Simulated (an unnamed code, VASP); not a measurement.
One calculation of Cr, two programs

INCAR

```
SYSTEM = Cr
PREC = Accurate ; ENCUT = 600
EDIFF = 1E-7 ; ISMEAR = 0
SIGMA = 0.1 ; LREAL = .False.
LASPH = .True. ; NELM = 100
ALGO = Normal ; ISIF = 3
LWAVE = .False. ; LCHARG = .False.
GGA = PS ; IBRION = 2
NSW = 65 ; EDIFFG = -0.01
```

The input KPOINTS:

```
regular mesh
0
Gamma
  21 21 5
  0 0 0
```

File POSCAR:

```
Cr
1.0
    2.4566663936      0.0000000000      0.0000000000
   -1.2283331968      2.1275355055      0.0000000000
    0.0000000000      0.0000000000      8.7902929900
Cr
4
Direct
    0.0000000000      0.0000000000      0.0000000000
    0.3333333333      0.6666666667      0.2500000000
    0.0000000000      0.0000000000      0.5000000000
    0.6666666667      0.3333333333      0.7500000000
```

Input for the unnamed code:

```yaml
crystal:
  lattice:
    - [2.4566663936, 0.0, 0.0]
    - [-1.2283331968, 2.1275355055, 0.0]
    - [0.0, 0.0, 8.79029299]
  atoms:
    - { symbol: Cr, position: [0.0, 0.0, 0.0] }
    - { symbol: Cr, position: [0.3333333333, 0.6666666667, 0.25] }
    - { symbol: Cr, position: [0.0, 0.0, 0.5] }
    - { symbol: Cr, position: [0.6666666667, 0.3333333333, 0.75] }
basis:
  ecutwfc: 420
kpoints:
  mp_grid: { grid: [21, 21, 5] }
hamiltonian:
  xc: pbesol
scf:
  occupations: { method: gaussian, width: 0.1 }
output:
  forces: true
  stress: true
  eigenvalues: true
  populations: true
relax:
  adjacent_minimum: "off"
  f_tol: 0.01
  max_steps: 45
  cell: { stress_tol: 0.05 }
```

Alike in both runs: task relaxation of cell and atoms; functional PBEsol; k mesh 21 × 21 × 5; occupations gaussian, width 0.1 eV; no spin polarisation.

|  | VASP | unnamed code |
| --- | --- | --- |
| version | VASP 6.6.1 | unnamed code |
| potentials or method | VASP PAW PBE potentials, release 64 (Cr_pv) | scalar-relativistic, plane waves, PAW |
| plane-wave cutoff (eV) | 600 | 420 |
| valence electrons in the cell | 48 | 56 |

|  | VASP | unnamed code | unnamed code less VASP |
| --- | --- | --- | --- |
| gap on the k mesh at the Fermi level, each at its own relaxed structure (eV) | none | none | - |
| relaxed volume (Å³/atom) | 11.45 | 11.47 | +0.025 |
| relaxed cell length with the largest relative difference (Å) | 2.466 | 2.468 | +0.0019 |
| energy change over the relaxation (meV/atom) | -2 | -2 | 0.0 |

A gap of «none» marks a metal or a gap that the smearing closes. The two sets of potentials don't hold the same shells in valence.

Caveats: the bands computed are all filled at some k points, so no gap is given; the PAW data sets were made with another functional, which shifts forces and pressure a little (VASP); the run has no spin polarisation. Spin polarisation is off, so any magnetic state and its effect on volume and gap are missing.

Time and hardware:

|  | unnamed code | VASP |
| --- | --- | --- |
| wall time | 28 s | not given |
| run on | 2 threads | 1 core |
| processor | Arm Neoverse V2 | AMD EPYC 7R43 (Zen 3) |
| launch command | `dft run input.yaml --threads 2 --pin off --max-ram 4096MiB --backend cpu --events-out ev --progress --plain --runs-dir out` | `mpirun -np 1 vasp_std > vasp.out` |

Each run was timed once on a host shared with other jobs, which can slow it. The unnamed code's time covers its whole relaxation, of 6 steps. The unnamed code was a development build.

Checking the settings:

There is a warning in the output of the VASP run above:

```
Your highest band is occupied at some k-points! Unless you are
performing a calculation for an insulator or semiconductor, without
unoccupied bands, you have included TOO FEW BANDS!! Please increase
the parameter NBANDS in file INCAR to ensure that the highest band
is unoccupied at all k-points. It is always recommended to include
a few unoccupied bands to accelerate the convergence of
molecular-dynamics runs (even for insulators or semiconductors),
since the presence of unoccupied bands improves wavefunction
prediction and helps to suppress 'band-crossings'.
```

With 28 bands the highest one wasn't always empty. A run without an empty band can't tell whether further states should be occupied, and if they should, its results are off.

So the calculation was run again with this line in the INCAR, all else as before:

```
NBANDS = 40
```

The warning no longer appears.

|  | first run | second run |
| --- | --- | --- |
| relaxed volume per atom (Å³) | 11.45 | 11.45 |
| relaxed length of the first cell vector (Å) | 2.466 | 2.466 |

Here the values hardly move, which could only be known by checking.

Both runs used VASP 6.6.1, the later one in a build with local bug fixes.
